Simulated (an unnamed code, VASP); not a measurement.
# Ba2CeSnO6 in two plane-wave programs, part 2 of 2

Wanted: the spread between two codes on one cell, functional and k mesh. The cell is taken from a series of runs on this material, whose earlier steps may have relaxed, scaled, displaced or heated it; both programs get it as it stands.

VASP 6.6.1 and the unnamed code.

So far: Set-up; VASP: G0W0 gap, PBE, DFT+U.

In doubt: one-shot GW on d or f shells is unsure, so the values of those runs are not to be relied on.

### 3. The unnamed code: G0W0 gap, PBE, DFT+U

Level of this step: the unnamed code beside VASP: G0W0 on Kohn-Sham DFT, plane waves, PBE, DFT+U (unnamed code).

The unnamed code runs on its PAW soft_1 files.

The same cell, functional and mesh now go to the unnamed code, which takes its cutoff from its data sets.

input.yaml

```yaml
crystal:
  lattice:
    - [0.0, 4.32948904, 4.32948904]
    - [4.32948904, 0.0, 4.32948904]
    - [4.32948904, 4.32948904, 0.0]
  atoms:
    - { symbol: Ba, position: [0.25, 0.25, 0.25] }
    - { symbol: Ba, position: [0.75, 0.75, 0.75] }
    - { symbol: Ce, position: [0.0, 0.0, 0.0] }
    - { symbol: Sn, position: [0.5, 0.5, 0.5] }
    - { symbol: O, position: [0.74212518, 0.25787482, 0.25787482] }
    - { symbol: O, position: [0.25787482, 0.74212518, 0.74212518] }
    - { symbol: O, position: [0.25787482, 0.74212518, 0.25787482] }
    - { symbol: O, position: [0.74212518, 0.25787482, 0.74212518] }
    - { symbol: O, position: [0.25787482, 0.25787482, 0.74212518] }
    - { symbol: O, position: [0.74212518, 0.74212518, 0.25787482] }
kpoints:
  mp_grid: { grid: [2, 2, 2] }
hamiltonian:
  xc: pbe
  hubbard:
    projectors: ortho-atomic
    sites: [{ species: Ce, l: f, u_eff: 1.0 }]
  pseudopotentials: { kind: paw, paw: { folder: soft_1 } }
scf:
  occupations: { method: fixed }
gw:
  n_empty_bands: 677
  ecut_chi: 150.0
  qp_bands: [v3, c3]
  qp_kpoints: band_edges
  screening: { model: contour_deformation }
```

Command:

```
$ dft run input.yaml --threads 2 --pin off --max-ram 92160MiB --backend cuda --events-out ev --progress --plain --runs-dir out --devices 1 --max-vram 13GiB
```

Numbers of over 12 decimals in the logs are rounded to 6 here.

The program printed:

```text
GPUs: using 1 of 1 available (devices: 1).
Engine: dft, x86_64-unknown-linux-gnu
Pseudopotentials: kind: paw
Pseudopotential: Ba, paw, valence charge 10, recommended cutoff 420 eV (normal), soft_1/Ba.paw
Pseudopotential: Ce, paw, valence charge 12, recommended cutoff 420 eV (normal), soft_1/Ce.paw
Pseudopotential: Sn, paw, valence charge 14, recommended cutoff 420 eV (normal), soft_1/Sn.paw
Pseudopotential: O, paw, valence charge 6, recommended cutoff 420 eV (normal), soft_1/O.paw
Functional definition: PBE
  parameter kappa = 0.804
  parameter beta = 0.066725
  exchange = pbe_x(kappa = kappa, mu = beta*pi^2/3)
  correlation = pbe_c(beta = beta)
device memory: the entry about to start is reckoned to put 2.5 GiB on a device that reports 40.4 GiB free (of which the cap on the GPU budget leaves the run 13.0 GiB)
GPU FFT provider: cuFFT
GPU libraries: cuBLAS 13.8.2, cuFFT 12.4.0, cuSOLVER 12.3.4
Crystal: 10 atoms, lattice volume = 162.308 Å³
Basis set: ecut = 420 eV, 3143 PW (Γ)
Bands: 51, of which v1, the nominal top of the filled ones, is band 41 counted from 1 (40 counted from 0)
Symmetry: 48 space group operations
Space group: Fm-3m (ITA 225), of the structure as read, at distance tolerance 5.5e-5 Å
k-points: 3 of 8
Non-local potential: Ba, projectors of the file, l = 0: 3, l = 1: 2, l = 2: 2, l = 3: 2
Non-local potential: Ce, projectors of the file, l = 0: 3, l = 1: 2, l = 2: 2, l = 3: 3
Non-local potential: Sn, projectors of the file, l = 0: 2, l = 1: 2, l = 2: 2, l = 3: 1
Non-local potential: O, projectors of the file, l = 0: 2, l = 1: 2, l = 2: 1
PAW form: soft (Blöchl's): semilocal exchange-correlation on the pseudo side does not see the compensation charge
PAW one-centre angular grid: Ba, 194 points (default); XC on 64 Gauss nodes
PAW one-centre angular grid: Ce, 590 points (default); XC on 64 Gauss nodes
PAW one-centre angular grid: Sn, 590 points (default); XC on 64 Gauss nodes
PAW one-centre angular grid: O, 110 points (default); XC on 64 Gauss nodes
Initial density: superposition of atomic densities (chi_scale 0.1, normalization cell, long waves of neutral atoms under a Hubbard term (reshape's long-wave potential 0.01 eV rms, cloud 2.81 Å wide))
Initial wavefunctions: pseudopotential atomic-orbital guess
GPU buffer pool allocated for 91125 grid points (all kernels)
GPU transforms: local potential and band sums: pruned to the plane-wave sphere, on 45×45×45
Functional: x = pbe(κ = 0.804, μ = 0.219515), c = pbe(β = 0.066725)
SCF iter   1: F=—  HF=-27918.955787 eV  |F-HF|=—  |Δ(HF+E_count)|=         —  Δρ=9.04e-2  dr2=2.82e1  ethr=3.10e-3  ⟨swp⟩=4.0  Hψ=548  notcnv=0  defer=13
preconditioner: auto → Resta (q_TF=auto, 2.435 Å⁻¹)  ε∞=6.1  [insulator: Δε(μ)=0.859 eV  Ē_g=11.306 eV  n_scr=50 (ndim 8)  ℏωp=25.4 eV  f_vac=0.000  ε∞_Penn≈6.1]
SCF iter   2: F=—  HF=-27918.822795 eV  |F-HF|=—  |Δ(HF+E_count)|=   1.33e-1  Δρ=8.01e-2  dr2=1.12e1  ethr=3.10e-3  ⟨swp⟩=4.3  Hψ=443  notcnv=0  defer=15
SCF iter   3: F=—  HF=-27916.245928 eV  |F-HF|=—  |Δ(HF+E_count)|=    2.58e0  Δρ=3.78e-2  dr2=2.51e0  ethr=3.10e-3  ⟨swp⟩=4.7  Hψ=511  notcnv=0  defer=12
SCF iter   4: F=—  HF=-27916.335842 eV  |F-HF|=—  |Δ(HF+E_count)|=   8.99e-2  Δρ=5.92e-2  dr2=9.85e0  ethr=3.06e-3  ⟨swp⟩=4.0  Hψ=316  notcnv=0  defer=9  recentre
SCF iter   5: F=—  HF=-27915.638290 eV  |F-HF|=—  |Δ(HF+E_count)|=   6.98e-1  Δρ=9.40e-3  dr2=2.06e-1  ethr=3.06e-3  ⟨swp⟩=3.0  Hψ=214  notcnv=0  defer=14
SCF iter   6: F=—  HF=-27915.604912 eV  |F-HF|=—  |Δ(HF+E_count)|=   3.34e-2  Δρ=2.00e-3  dr2=8.85e-3  ethr=2.51e-4  ⟨swp⟩=2.7  Hψ=269  notcnv=0  defer=14
SCF iter   7: F=—  HF=-27915.607930 eV  |F-HF|=—  |Δ(HF+E_count)|=   3.02e-3  Δρ=1.88e-3  dr2=7.62e-3  ethr=1.08e-5  ⟨swp⟩=2.7  Hψ=276  notcnv=0  defer=21
SCF iter   8: F=—  HF=-27915.607274 eV  |F-HF|=—  |Δ(HF+E_count)|=   6.56e-4  Δρ=2.51e-4  dr2=1.43e-4  ethr=9.29e-6  ⟨swp⟩=3.3  Hψ=250  notcnv=0  defer=18
SCF iter   9: F=—  HF=-27915.607281 eV  |F-HF|=—  |Δ(HF+E_count)|=   6.91e-6  Δρ=3.99e-5  dr2=3.88e-6  ethr=1.74e-7  ⟨swp⟩=2.3  Hψ=212  notcnv=0  defer=21
SCF iter  10: F=—  HF=-27915.607283 eV  |F-HF|=—  |Δ(HF+E_count)|=   1.85e-6  Δρ=2.53e-5  dr2=1.49e-6  ethr=4.73e-9  ⟨swp⟩=2.3  Hψ=215  notcnv=0  defer=9
SCF iter  11: F=-27915.607283 eV  HF=-27915.607283 eV  |F-HF|=7.85e-9  |Δ(HF+E_count)|=   9.76e-8  Δρ=2.29e-6  dr2=1.37e-8  ethr=1.22e-10  ⟨swp⟩=10.3  Hψ=710  notcnv=0
SCF 1 converged in 11 iterations: F = -27915.607283 eV  dr2 = 1.37e-8
  greatest PAW one-centre occupation: 0.996 electrons in one spin orbital (limit 2), on the Sn atom at site 3 (counted from 0), in its partial waves of l = 2
device memory: the entry about to start is reckoned to put 3.1 GiB on a device that reports 40.4 GiB free (of which the cap on the GPU budget leaves the run 13.0 GiB)
NSCF: frozen V_eff on 3 k-points
the band table was solved once the SCF had ended and its energy, with any forces and stress, was formed, with the checks that follow a solve (458 applications of the Hamiltonian). They found nothing against the state; the energy, forces and stress were not computed again (output.eigenvalues in the input reference)
device memory: the entry about to start is reckoned to put 4.0 GiB on a device that reports 40.5 GiB free (of which the cap on the GPU budget leaves the run 13.0 GiB)
NSCF: frozen V_eff on 3 k-points
G₀W₀ screening: q 1/3
[... further progress lines ...]
device memory: the entry about to start is reckoned to put 1.1 GiB on a device that reports 40.3 GiB free (of which the cap on the GPU budget leaves the run 13.0 GiB)
NSCF: frozen V_eff on 1 k-points
device memory: the entry about to start is reckoned to put 1.1 GiB on a device that reports 40.3 GiB free (of which the cap on the GPU budget leaves the run 13.0 GiB)
NSCF: frozen V_eff on 1 k-points
SCF converged after 11 iterations
Free energy (F): -27915.607283 eV
Harris-Foulkes:  -27915.607283 eV  (|F-HF|=7.85e-9)
Internal energy: -27915.607283 eV  (E = F + TS)
E sigma→0 (E₀):  -27915.607283 eV
Fermi energy:    8.949845 eV
--- Per-component energies (eV) ---
  E_band       = -97.944470
  E_kinetic    = 1740.383264
  E_local      = -4200.327064  (includes V_loc(G=0)·N_el)
  E_nonlocal   = 741.220941
  E_hartree    = 1717.394180
  E_xc         = -1103.229868
  E_vxc        = -1063.069823  (∫ρ·V_xc dr)
  E_hubbard    = 0.465799  (on-site DFT+U / exact-exchange correction)
  E_vhub       = 0.414764  (the Hubbard potential's part of the band-sum identity)
  E_paw        = -21311.453767  (= ΣΔE_a)
  E_vpaw       = -751.359182  (= ΣTr[D̂ρ^β])
  E_aug_tail   = 0.004916  (compensation charges beyond the density's cutoff)
  E_ewald      = -5500.065685
  E_smearing   = -0.000000  (= −TS)
  E_closure    = -0.000000  (closes the sum)
  Σ components = -27915.607283   (vs F -27915.607283, Δ=0.00e0)
--- Band table (eV) ---
  k-point 0: bands = [... 37 lower, 8.2234, 8.9498, 8.9498, 8.9498, 11.3296, 11.5642, 11.5642, 11.5642, ... 6 higher]
  k-point 1: bands = [... 37 lower, 8.3996, 8.4343, 8.7719, 8.7719, 11.3274, 11.4664, 11.5236, 11.5236, ... 6 higher]
  k-point 2: bands = [... 37 lower, 8.2044, 8.3617, 8.3617, 8.9067, 11.3289, 11.5137, 11.5137, 11.5564, ... 6 higher]
Occupation matrices written to <dir>
--- G₀W₀: contour deformation, 6 samples at zero and on the imaginary axis and 1 off it, 8 q-points, 677 empty bands' worth ---
  eigenvalues of the whole cell's RPA ε∞ on this k-mesh (on a slab, of 1 + 4πα/V) = 4.8735, 4.8735, 4.8735; static W/v taken at q = 0 is 0.205190
  bands read: the sum over 718 bands ends inside a degenerate multiplet in 2 slots, whose members it reads at an even weight; the widest, k=0: bands 717 to 719 (counted from 1) at 2/3 each
  gw.qp_kpoints: band_edges: 3 of 3 stored k-points solved, in 1 pass; an edge of the gap read off the rows below is read off those points alone
  `?` marks the rows in doubt; gw_qp.tsv's column doubts and the gw_qp event give each row's grounds
    ik  band        ε_KS         Σx   Σc(E_QP)       V_xc       Z   E_QP_lin       E_QP  E_QP is
     0    39      8.9498   -25.6001     4.7401   -20.2867  0.7204     8.3697     8.3766  root
     0    40      8.9498   -25.6001     4.7401   -20.2867  0.7204     8.3697     8.3766  root
     0    41      8.9498   -25.6001     4.7401   -20.2867  0.7204     8.3697     8.3766  root
     0    42     11.3296   -22.6374   -12.6651   -37.1157  0.5721    13.3985    13.1428  root ?
     0    43     11.5642   -23.5437   -12.0579   -37.4108  0.5726    13.6295    13.3734  root ?
     0    44     11.5642   -23.5437   -12.0579   -37.4108  0.5726    13.6295    13.3734  root ?
     1    39      8.4343   -25.0129     4.8386   -19.5423  0.7154     7.7928     7.8024  root
     1    40      8.7719   -26.5017     3.8134   -22.3054  0.7285     8.3864     8.3890  root
     1    41      8.7719   -26.5017     3.8134   -22.3054  0.7285     8.3864     8.3890  root
     1    42     11.3274   -22.5790   -12.6245   -37.0144  0.5729    13.3921    13.1382  root ?
     1    43     11.4664   -24.0762   -10.7600   -36.7268  0.5999    13.5912    13.3570  root ?
     1    44     11.5236   -23.4490   -12.1232   -37.3998  0.5743    13.6081    13.3512  root ?
     2    39      8.3617   -25.3209     4.3129   -20.4701  0.7195     7.8172     7.8238  root
     2    40      8.3617   -25.3209     4.3129   -20.4701  0.7195     7.8172     7.8238  root
     2    41      8.9067   -25.4360     4.7100   -20.1442  0.7206     8.3177     8.3250  root
     2    42     11.3289   -22.5840   -12.6264   -37.0207  0.5728    13.3931    13.1392  root ?
     2    43     11.5137   -23.4828   -12.0159   -37.3304  0.5762    13.6000    13.3454  root ?
     2    44     11.5137   -23.4828   -12.0159   -37.3304  0.5762    13.6000    13.3454  root ?
```

Elapsed: 17 s, on 1 × NVIDIA H100 80GB HBM3 (shared by up to 6 runs) with 2 threads of AMD EPYC 7R13 (Zen 3), shared host; peak memory 1.5 GiB.

### 4. Side by side

Known differences besides the potentials themselves: U acts on the PAW sphere in VASP and on atomic orbitals in the unnamed code, so only states and trends compare; fixed occupations in the unnamed code, narrow Gaussian smearing in VASP; the cutoff is 420 eV in the unnamed code and 440 eV in VASP; the unnamed code integrates over frequency by contour deformation, VASP on a grid of NOMEGA points; the unnamed code's G0W0 levels solve the quasiparticle equation, VASP's are linearised. Total energies have different zeros and are not compared.

The two programs side by side:

| quantity | unnamed code | VASP | difference |
| --- | --- | --- | --- |
| G0W0 gap on the mesh (eV) | 4.75 | 4.94 | -0.19 |
| Kohn-Sham gap under it (eV) | 2.38 | 2.39 | -0.01 |

### 5. What came out

| Property | Result |
| --- | --- |
| difference in G0W0 gap on the mesh (G0W0 gap, PBE, DFT+U) | -0.19 eV |

What this shows: The difference in G0W0 gap on the mesh is -0.19 eV (G0W0 gap, PBE, DFT+U). Part of the difference in the G0W0 gap can come from VASP's linearised levels. How closely two codes agree says nothing of how well the functional describes the real material.

[Lines on the potential files, build, host, timing and source positions are cut from VASP's logs without a mark.]

[Logs are printed without paths, hosts, clocks, repeated set-up lines and the standing remarks that a program may print on its own settings, such as how far it seeks lower states.]

[Hosts, paths, dates, database ids (printed as entryN), source tags and the programs' standing remarks are cut or masked in the printed files.]
